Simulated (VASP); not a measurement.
Input of a VASP 6.6.1 run:

The input POSCAR:

```
BaTiO3
1.0
    4.0060000000      0.0000000000      0.0000000000
    0.0000000000      4.0060000000      0.0000000000
    0.0000000000      0.0000000000      4.0060000000
Ba Ti O
1 1 3
Direct
    0.5000000000      0.5000000000      0.5000000000
    0.0000000000      0.0000000000      0.0000000000
    0.0000000000      0.0000000000      0.5000000000
    0.0000000000      0.5000000000      0.0000000000
    0.5000000000      0.0000000000      0.0000000000
```

File INCAR.step1:

```
SYSTEM = BaTiO3
  ALGO = Fast
  EDIFF = 1E-8
  ENCUT = 500
  GGA = PE
  ISMEAR = 0
  KPAR = 4
  LASPH = .True.
  LCHARG = .False.
  LREAL = .False.
  LWAVE = .True.
  NELM = 80
  PREC = Accurate
  SIGMA = 0.01
```

The input INCAR.step2:

```
SYSTEM = BaTiO3
  ALGO = Exact
  EDIFF = 1E-8
  ENCUT = 500
  GGA = PE
  ISMEAR = 0
  ISTART = 1
  KPAR = 4
  LASPH = .True.
  LCHARG = .False.
  LOPTICS = .True.
  LREAL = .False.
  LWAVE = .True.
  NBANDS = 288
  NELM = 1
  PREC = Accurate
  SIGMA = 0.01
```

INCAR.step3

```
SYSTEM = BaTiO3
  ALGO = EVGW0
  EDIFF = 1E-8
  ENCUT = 500
  ENCUTGW = 150
  GGA = PE
  ISMEAR = 0
  ISTART = 1
  KPAR = 4
  LASPH = .True.
  LCHARG = .False.
  LREAL = .False.
  LWAVE = .False.
  NBANDS = 288
  NBANDSGW = 28
  NELMGW = 1
  NOMEGA = 50
  PREC = Accurate
  PRECFOCK = Fast
  SIGMA = 0.01
```

The input KPOINTS:

```
k-points
0
Gamma
  4 4 4
  0 0 0
```

Potentials or basis: VASP PAW PBE potentials, release 64 (Ba_sv_GW, Ti_sv_GW, O_GW).

Command:

```sh
$ cat potpaw_PBE.64/Ba_sv_GW/POTCAR potpaw_PBE.64/Ti_sv_GW/POTCAR potpaw_PBE.64/O_GW/POTCAR > POTCAR
$ cp INCAR.step1 INCAR
$ mpirun -np 4 vasp_std > vasp.out
$ cp INCAR.step2 INCAR
$ mpirun -np 4 vasp_std > vasp.out
$ cp INCAR.step3 INCAR
$ mpirun -np 4 vasp_std > vasp.out
```

(1) Predict the quasiparticle gap.

(2) What does it give for the least direct quasiparticle gap?

(3) Estimate the band gap on the k mesh, mean-field level.

Results:

(1) 3.38 eV.

(2) 3.49 eV.

(3) 1.78 eV, indirect (least direct gap 1.90 eV).

Caveat: screening cutoff and mesh are small and nothing is extrapolated, so the quasiparticle values aren't converged; spin-orbit coupling is left out, which moves the levels of the heavy elements.

Time and hardware: the VASP run behind this (5 atoms in its input) needed 4.2 min on 4 MPI ranks of Intel Xeon 6975P-C (Granite Rapids). The host was shared with other jobs, which can slow a run.

Refining the calculation:

The output of the VASP run above holds a warning:

```
Automatic setting of frequency mesh for GW failed. Frequency mesh
properly not suitable for determining QP energies. Consider
increasing number of kpoints.
```

The frequency grid, with NOMEGA = 50 and OMEGAMAX left to VASP, is too coarse for a Kohn–Sham gap of 1.78 eV. The warning speaks of k-points, but it appears when OMEGAMAX/NOMEGA is more than about half the Kohn–Sham gap, and a denser frequency grid ends it on the same k mesh.

So the calculation was run again with these lines in the INCAR, and nothing else changed:

```
NOMEGA = 96
OMEGAMAX = 30
```

The warning no longer appears. A third run, with NOMEGA = 192, tests whether that is enough.

|  | first run | second run | third run |
| --- | --- | --- | --- |
| quasiparticle gap (eV) | 3.38 | 3.15 | 3.08 |
| least direct quasiparticle gap (eV) | 3.49 | 3.27 | 3.21 |

The coarse grid made the gap 0.23 eV wider than the second run's. Refining further moves it by only 0.07 eV, so about 3.08 eV is the value to keep from these settings. The k mesh, the bands and the response cutoff are unchanged, so this says nothing about their convergence.

All runs used VASP 6.6.1, the later ones in a build with local bug fixes that don't change this comparison. The second took 30 min on one core of an Intel Xeon Platinum 8375C, on a shared host.
